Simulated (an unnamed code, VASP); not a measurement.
# GaAs in two plane-wave programs, part 2 of 2

One calculation is typed for both programs; each brings its own data sets. How far apart do they land? The cell is taken from a series of runs on this material, whose earlier steps may have relaxed, scaled, displaced or heated it; both programs get it as it stands.

VASP 6.6.1 and the unnamed code.

So far: Set-up; VASP: G0W0 gap, PBE.

**3. The unnamed code: G0W0 gap, PBE**

Level of this step: the unnamed code beside VASP: G0W0 on Kohn-Sham DFT, plane waves, PBE (unnamed code).

The unnamed code runs on its PAW soft_1 files.

The same cell, functional and mesh now go to the unnamed code, which takes its cutoff from its data sets.

File input.yaml:

```yaml
crystal:
  lattice:
    - [0.0, 2.8722361193, 2.8722361193]
    - [2.8722361193, 0.0, 2.8722361193]
    - [2.8722361193, 2.8722361193, 0.0]
  atoms:
    - { symbol: Ga, position: [0.0, 0.0, 0.0] }
    - { symbol: As, position: [0.25, 0.25, 0.25] }
kpoints:
  mp_grid: { grid: [6, 6, 6] }
hamiltonian:
  xc: pbe
  pseudopotentials: { kind: paw, paw: { folder: "./paw" } }
scf:
  occupations: { method: fixed }
gw:
  n_empty_bands: 141
  ecut_chi: 120
  qp_bands: [v2, c2]
  qp_kpoints: band_edges
  screening: { model: contour_deformation }
```

On the command line:

```
$ dft run input.yaml --threads 3 --pin off --max-ram 92160MiB --backend cuda --events-out ev --progress --plain --runs-dir out --devices 1 --max-vram 13GiB
```

Numbers of over 12 decimals in the logs are rounded to 6 here.

Log:

```text
GPUs: using 1 of 1 available (devices: 1).
Engine: dft, x86_64-unknown-linux-gnu
Pseudopotentials: kind: paw
Pseudopotential: Ga, paw, valence charge 13, recommended cutoff 420 eV (normal), <dir>
Pseudopotential: As, paw, valence charge 15, recommended cutoff 420 eV (normal), <dir>
Functional definition: PBE
  parameter kappa = 0.804
  parameter beta = 0.066725
  exchange = pbe_x(kappa = kappa, mu = beta*pi^2/3)
  correlation = pbe_c(beta = beta)
device memory: the entry about to start is reckoned to put 0.5 GiB on a device that reports 63.2 GiB free (of which the cap on the GPU budget leaves the run 13.0 GiB)
GPU FFT provider: cuFFT
GPU libraries: cuBLAS 13.8.2, cuFFT 12.4.0, cuSOLVER 12.3.4
Crystal: 2 atoms, lattice volume = 47.390 Å³
Basis set: ecut = 420 eV, 941 PW (Γ)
Bands: 18, of which v1, the nominal top of the filled ones, is band 14 counted from 1 (13 counted from 0)
Symmetry: 24 space group operations
Space group: F-43m (ITA 216), of the structure as read, at distance tolerance 3.6e-5 Å
k-points: 16 of 216 (time reversal used)
Non-local potential: Ga, projectors of the file, l = 0: 2, l = 1: 2, l = 2: 3, l = 3: 1
Non-local potential: As, projectors of the file, l = 0: 2, l = 1: 2, l = 2: 3, l = 3: 1
PAW form: soft (Blöchl's): semilocal exchange-correlation on the pseudo side does not see the compensation charge
PAW one-centre angular grid: Ga, 590 points (default); XC on 64 Gauss nodes
PAW one-centre angular grid: As, 590 points (default); XC on 64 Gauss nodes
Initial density: superposition of atomic densities (chi_scale 0.1, normalization cell, long waves kept (reshape's long-wave potential 0.00 eV rms))
Initial wavefunctions: pseudopotential atomic-orbital guess
GPU buffer pool allocated for 27000 grid points (all kernels)
GPU transforms: local potential and band sums: pruned to the plane-wave sphere, on 25×27×27
Functional: x = pbe(κ = 0.804, μ = 0.219515), c = pbe(β = 0.066725)
SCF iter   1: F=—  HF=-8639.930817 eV  |F-HF|=—  |Δ(HF+E_count)|=         —  Δρ=4.27e-2  dr2=4.76e-1  ethr=3.10e-3  ⟨swp⟩=4.4  Hψ=1227  notcnv=0  defer=17
preconditioner: auto → none  [insulator: Δε(μ)=0.167 eV  Ē_g=15.509 eV  n_scr=14 (ndim 8)  ℏωp=22.9 eV  f_vac=0.005  ε∞_Penn≈3.2]
SCF iter   2: F=—  HF=-8639.861403 eV  |F-HF|=—  |Δ(HF+E_count)|=   6.94e-2  Δρ=1.81e-2  dr2=8.72e-2  ethr=1.70e-3  ⟨swp⟩=2.0  Hψ=454  notcnv=0  defer=26
SCF iter   3: F=—  HF=-8639.856492 eV  |F-HF|=—  |Δ(HF+E_count)|=   4.91e-3  Δρ=6.08e-3  dr2=1.10e-2  ethr=3.12e-4  ⟨swp⟩=2.0  Hψ=470  notcnv=0  defer=26
SCF iter   4: F=—  HF=-8639.847785 eV  |F-HF|=—  |Δ(HF+E_count)|=   8.71e-3  Δρ=8.99e-4  dr2=1.28e-4  ethr=3.91e-5  ⟨swp⟩=2.3  Hψ=477  notcnv=0  defer=29
SCF iter   5: F=—  HF=-8639.847884 eV  |F-HF|=—  |Δ(HF+E_count)|=   9.89e-5  Δρ=2.42e-4  dr2=1.95e-5  ethr=4.57e-7  ⟨swp⟩=2.0  Hψ=542  notcnv=0  defer=27
SCF iter   6: F=—  HF=-8639.847887 eV  |F-HF|=—  |Δ(HF+E_count)|=   3.54e-6  Δρ=7.30e-5  dr2=1.41e-6  ethr=6.98e-8  ⟨swp⟩=2.0  Hψ=512  notcnv=0  defer=20
SCF iter   7: F=-8639.847887 eV  HF=-8639.847887 eV  |F-HF|=2.97e-8  |Δ(HF+E_count)|=   6.30e-9  Δρ=9.30e-6  dr2=3.68e-8  ethr=3.57e-10  ⟨swp⟩=3.9  Hψ=1296  notcnv=0
SCF 1 converged in 7 iterations: F = -8639.847887 eV  dr2 = 3.68e-8
  greatest PAW one-centre occupation: 0.999 electrons in one spin orbital (limit 2), on the As atom at site 1 (counted from 0), in its partial waves of l = 2
device memory: the entry about to start is reckoned to put 0.6 GiB on a device that reports 61.4 GiB free (of which the cap on the GPU budget leaves the run 13.0 GiB)
NSCF: frozen V_eff on 16 k-points, pencils in batches of 32, up to order 72
the band table was solved once the SCF had ended and its energy, with any forces and stress, was formed, with the checks that follow a solve (1646 applications of the Hamiltonian). They found nothing against the state; the energy, forces and stress were not computed again (output.eigenvalues in the input reference)
device memory: the entry about to start is reckoned to put 2.6 GiB on a device that reports 61.1 GiB free (of which the cap on the GPU budget leaves the run 13.0 GiB)
NSCF: frozen V_eff on 16 k-points
G₀W₀ screening: q 1/16
[... further progress lines ...]
device memory: the entry about to start is reckoned to put 0.3 GiB on a device that reports 66.2 GiB free (of which the cap on the GPU budget leaves the run 13.0 GiB)
NSCF: frozen V_eff on 1 k-points
device memory: the entry about to start is reckoned to put 0.3 GiB on a device that reports 66.8 GiB free (of which the cap on the GPU budget leaves the run 13.0 GiB)
NSCF: frozen V_eff on 1 k-points
SCF converged after 7 iterations
Free energy (F): -8639.847887 eV
Harris-Foulkes:  -8639.847887 eV  (|F-HF|=2.97e-8)
Internal energy: -8639.847887 eV  (E = F + TS)
E sigma→0 (E₀):  -8639.847887 eV
Fermi energy:    7.312085 eV
--- Per-component energies (eV) ---
  E_band       = -333.984247
  E_kinetic    = 208.708699
  E_local      = -3727.858069  (includes V_loc(G=0)·N_el)
  E_nonlocal   = -486.338409
  E_hartree    = 2159.964972
  E_xc         = -133.329893
  E_vxc        = -129.194070  (∫ρ·V_xc dr)
  E_paw        = -4004.911569  (= ΣΔE_a)
  E_vpaw       = -519.224652  (= ΣTr[D̂ρ^β])
  E_aug_tail   = -0.000231  (compensation charges beyond the density's cutoff)
  E_ewald      = -2656.083388
  E_smearing   = -0.000000  (= −TS)
  E_closure    = -0.000000  (closes the sum)
  Σ components = -8639.847887   (vs F -8639.847887, Δ=0.00e0)
--- Band table (eV; the first three rows and the last of 16) ---
  k-point 0: bands = [... 10 lower, -5.0823, 7.3121, 7.3121, 7.3121, 7.4753, 11.0311, 11.0311, 11.0311]
  k-point 1: bands = [... 10 lower, -4.7841, 4.6102, 6.9586, 6.9586, 8.7497, 11.5478, 11.5478, 11.8506]
  k-point 2: bands = [... 10 lower, -4.0194, 2.0981, 6.4446, 6.4446, 8.3910, 11.9727, 11.9727, 14.3215]
  k-point 15: bands = [... 10 lower, -2.7498, 0.8365, 4.1762, 4.3196, 10.5877, 10.6765, 14.2348, 14.5557]
--- G₀W₀: contour deformation, 9 samples at zero and on the imaginary axis and 2 off it, 216 q-points, 141 empty bands' worth ---
  eigenvalues of the whole cell's RPA ε∞ on this k-mesh (on a slab, of 1 + 4πα/V) = 984.0803, 984.0803, 984.0803; static W/v taken at q = 0 is 0.001016
  bands read: the sum over 155 bands ends inside a degenerate multiplet in 3 slots, whose members it reads at an even weight; the widest, k=0: bands 155 to 156 (counted from 1) at 1/2 each
  gw.qp_kpoints: band_edges: 9 of 16 stored k-points solved, in 1 pass; an edge of the gap read off the rows below is read off those points alone
    valence top: of the k-points left out ik 7 came nearest to being solved in a further pass, in band 14 (counted from 1, as in the quasiparticle table): it holds the edge there only if its correction is more favourable than any solved in that band by at least 1.125 eV; those differ by 0.085 eV
    conduction bottom: of the k-points left out ik 10 came nearest to being solved in a further pass, in band 15 (counted from 1, as in the quasiparticle table): it holds the edge there only if its correction is more favourable than any solved in that band by at least 1.296 eV; those differ by 0.430 eV
    ik  band        ε_KS         Σx   Σc(E_QP)       V_xc       Z   E_QP_lin       E_QP  E_QP is
     0    13      7.3121   -16.5361     1.0528   -15.0360  0.7481     6.8555     6.8647  root
     0    14      7.3121   -16.5361     1.0528   -15.0360  0.7481     6.8555     6.8647  root
     0    15      7.4753   -12.1531    -3.4957   -15.9114  0.7614     7.7404     7.7380  root
     0    16     11.0311    -7.6324    -4.3076   -11.9707  0.7434    11.0618    11.0618  root
     1    13      6.9586   -16.2278     1.1481   -14.6198  0.7458     6.4886     6.4987  root
     1    14      6.9586   -16.2278     1.1481   -14.6198  0.7458     6.4886     6.4987  root
     1    15      8.7497   -10.5168    -3.6363   -14.2823  0.7566     8.8794     8.8789  root
     1    16     11.5478    -7.7829    -4.4654   -12.2864  0.7374    11.5860    11.5859  root
     2    13      6.4446   -16.0359     1.3633   -14.1893  0.7414     5.9493     5.9612  root
     2    14      6.4446   -16.0359     1.3633   -14.1893  0.7414     5.9493     5.9612  root
     2    15      8.3910    -9.6905    -3.6625   -13.4505  0.7608     8.4888     8.4885  root
     2    16     11.9727    -7.3913    -4.5829   -11.9863  0.7335    11.9848    11.9848  root
     3    13      6.2408   -15.9997     1.4554   -14.0517  0.7396     5.7353     5.7482  root
     3    14      6.2408   -15.9997     1.4554   -14.0517  0.7396     5.7353     5.7482  root
     3    15      8.1829    -9.7066    -3.6087   -13.4005  0.7620     8.2684     8.2681  root
     3    16     11.9332    -7.1351    -4.5350   -11.6586  0.7359    11.9217    11.9217  root
     4    13      6.3716   -15.7817     1.3326   -13.9673  0.7406     5.8778     5.8897  root
     4    14      6.3716   -15.7817     1.3326   -13.9673  0.7406     5.8778     5.8897  root
     4    15      9.7265    -9.8898    -3.9112   -13.9042  0.7485     9.8299     9.8296  root
     4    16     10.2845    -8.5308    -3.9952   -12.5298  0.7541    10.2884    10.2884  root
     6    13      4.8148   -15.2949     1.8415   -12.9622  0.7201     4.3094     4.3236  root
     6    14      5.7767   -15.7223     1.6215   -13.5920  0.7341     5.2536     5.2681  root
     6    15      9.5372    -9.2209    -3.8888   -13.1605  0.7540     9.5881     9.5880  root
     6    16     11.7112    -7.3827    -4.5273   -11.9001  0.7361    11.7013    11.7013  root
[...]
9    13      5.2267   -15.4995     1.8554   -13.1209  0.7257     4.6870     4.7036  root
     9    14      5.2267   -15.4995     1.8554   -13.1209  0.7257     4.6870     4.7036  root
     9    15      8.9390    -7.4979    -3.7067   -11.1164  0.7638     8.8510     8.8508  root
     9    16      9.9351    -7.6543    -4.0554   -11.6706  0.7554     9.8960     9.8959  root
    12    13      4.7984   -15.4261     2.0514   -12.8421  0.7185     4.2482     4.2658  root
    12    14      4.7984   -15.4261     2.0514   -12.8421  0.7185     4.2482     4.2658  root
    12    15      8.8649    -6.6545    -3.7256   -10.2124  0.7683     8.6982     8.6973  root
    12    16      8.9920    -8.0877    -3.7442   -11.7820  0.7611     8.9422     8.9420  root
```

Wall time 25 s (1 × NVIDIA H100 80GB HBM3 (shared by up to 6 runs) with 3 threads of AMD EPYC 7R13 (Zen 3), shared host); peak memory 1.2 GiB.

**4. Differences**

Known differences besides the potentials themselves: fixed occupations in the unnamed code, narrow Gaussian smearing in VASP; the data sets hold 28 valence electrons in the unnamed code (on its PAW soft_1 files) and 18 in VASP; the cutoff is 420 eV in the unnamed code and 430 eV in VASP; VASP leaves aspherical gradient terms in its spheres out (LASPH is not set), the unnamed code keeps them; the unnamed code integrates over frequency by contour deformation, VASP on a grid of NOMEGA points; the unnamed code's G0W0 levels solve the quasiparticle equation, VASP's are linearised. Total energies have different zeros and are not compared.

Compared:

```csv
quantity,unnamed code,VASP,difference
G0W0 gap on the mesh (eV),0.87,0.96,-0.08
Kohn-Sham gap under it (eV),0.16,0.15,+0.01
```

VASP's log warns that its frequency grid doesn't suit quasiparticle energies on this mesh.

**5. Results**

```
difference in G0W0 gap on the mesh (G0W0 gap, PBE) : -0.083 eV
```

The difference in G0W0 gap on the mesh is -0.083 eV (G0W0 gap, PBE). The data sets hold unlike numbers of valence electrons (28 in the unnamed code and 18 in VASP), so part of the differences comes from the potentials. Such differences can come from data sets, numerical settings and the points named under the comparisons, not from the functional's error against experiment.

**Does the coarse frequency grid matter?**

The run discussed here is shown in an earlier part, not in this one.

One thing was left open. The log of VASP's G0W0 run says:

```text
 -----------------------------------------------------------------------------
|                                                                             |
|           W    W    AA    RRRRR   N    N  II  N    N   GGGG   !!!           |
|           W    W   A  A   R    R  NN   N  II  NN   N  G    G  !!!           |
|           W    W  A    A  R    R  N N  N  II  N N  N  G       !!!           |
|           W WW W  AAAAAA  RRRRR   N  N N  II  N  N N  G  GGG   !            |
|           WW  WW  A    A  R   R   N   NN  II  N   NN  G    G                |
|           W    W  A    A  R    R  N    N  II  N    N   GGGG   !!!           |
|                                                                             |
|     Automatic setting of frequency mesh for GW failed. Frequency mesh       |
|     properly not suitable for determining QP energies. Consider             |
|     increasing number of kpoints.                                           |
|                                                                             |
 -----------------------------------------------------------------------------
```

The input set NOMEGA = 64 and nothing else about the grid, which reaches 174 eV with a spacing of 0.53 eV near 10 eV. Its first step, 0.20 eV, is too large beside a starting gap of 0.15 eV. The warning suggests more k points, but the grid itself can be refined on the same mesh. A coarse grid also brings a wide broadening, because the default CSHIFT goes as OMEGAMAX/NOMEGA, and that shifts the quasiparticle levels.

The rerun takes more frequencies, sets the end of the grid's dense part (OMEGAMAX), and fixes CSHIFT so that grid and broadening can be tested one at a time. After a fresh ground state and empty bands, the GW step runs with these changes:

```diff
-NOMEGA = 64
+NOMEGA = 768
+KPAR = 2
+MAXMEM = 1400
+OMEGAMAX = 30
+CSHIFT = 0.2
```

MAXMEM only caps each rank's memory and KPAR shares the k points among the ranks. Started by `mpirun -np 16 vasp_std`, it gives these band edges in OUTCAR:

```text
 k-point   1 :       0.0000    0.0000    0.0000
  band No.  KS-energies  QP-energies   sigma(KS)   V_xc(KS)     V^pw_x(r,r')   Z            occupation Imag(sigma)
    ...
      9       3.4235       3.0220     -12.2269     -11.6893     -13.1830       0.7470       2.0000       0.0231
     10       3.5767       3.9679     -10.9168     -11.4323      -7.7014       0.7587       0.0000      -0.0480
```

All runs of the test:

| run | NOMEGA | OMEGAMAX (eV) | CSHIFT (eV) | spacing near 10 eV (eV) | grid warning | gap (eV) |
| --- | --- | --- | --- | --- | --- | --- |
| first run | 64 | default | default | 0.53 | yes | 0.957 |
| the same again | 64 | default | default | 0.53 | yes | 0.957 |
| test | 192 | 30 | 0.4 | 0.12 | yes | 0.977 |
| test | 192 | 30 | 0.2 | 0.12 | yes | 0.948 |
| test | 384 | 30 | 0.2 | 0.06 | yes | 0.946 |
| rerun | 768 | 30 | 0.2 | 0.06 | no | 0.946 |
| test | 768 | 30 | 0.1 | 0.06 | no | 0.936 |

Doubling the grid from 384 to 768 points moves the gap by under 1 meV, and the warning is gone. By the logs the larger grid is no finer near 10 eV, so it doesn't test the spacing there. Halving the broadening from 0.4 to 0.2 eV moves it by 29 meV, and halving it again by 10 meV. Apart from that spacing, that leaves about 0.02 eV of doubt from the frequency integration. The first run was on 8 MPI ranks of AMD EPYC 7R43 (Zen 3), shared host. The new runs used another build of VASP 6.6.1, on 16 MPI ranks of AMD EPYC (Zen 4) in a virtual machine, shared host.

The gap goes from 0.957 to 0.946 eV. So the coarse grid happened to matter little here, which only the rerun could show. The reruns keep the bands, response cutoff and k mesh of the first, so they say nothing about convergence in those.

Beside the unnamed code, whose run is unchanged:

| quantity (eV) | unnamed code | VASP, first | VASP, rerun | difference, first | difference, rerun |
| --- | --- | --- | --- | --- | --- |
| G0W0 gap | 0.87 | 0.96 | 0.95 | -0.08 | -0.07 |

The two programs' G0W0 gaps were 0.08 eV apart, and now are 0.07 eV apart. Mending VASP's frequency grid hardly changes that.

[Lines on the potential files, build, host, timing and source positions are cut from VASP's logs without a mark.]

[Logs are printed without paths, hosts, clocks, repeated set-up lines and the standing remarks that a program may print on its own settings, such as how far it seeks lower states.]

[Hosts, paths, dates, database ids (printed as entryN), source tags and the programs' standing remarks are cut or masked in the printed files.]
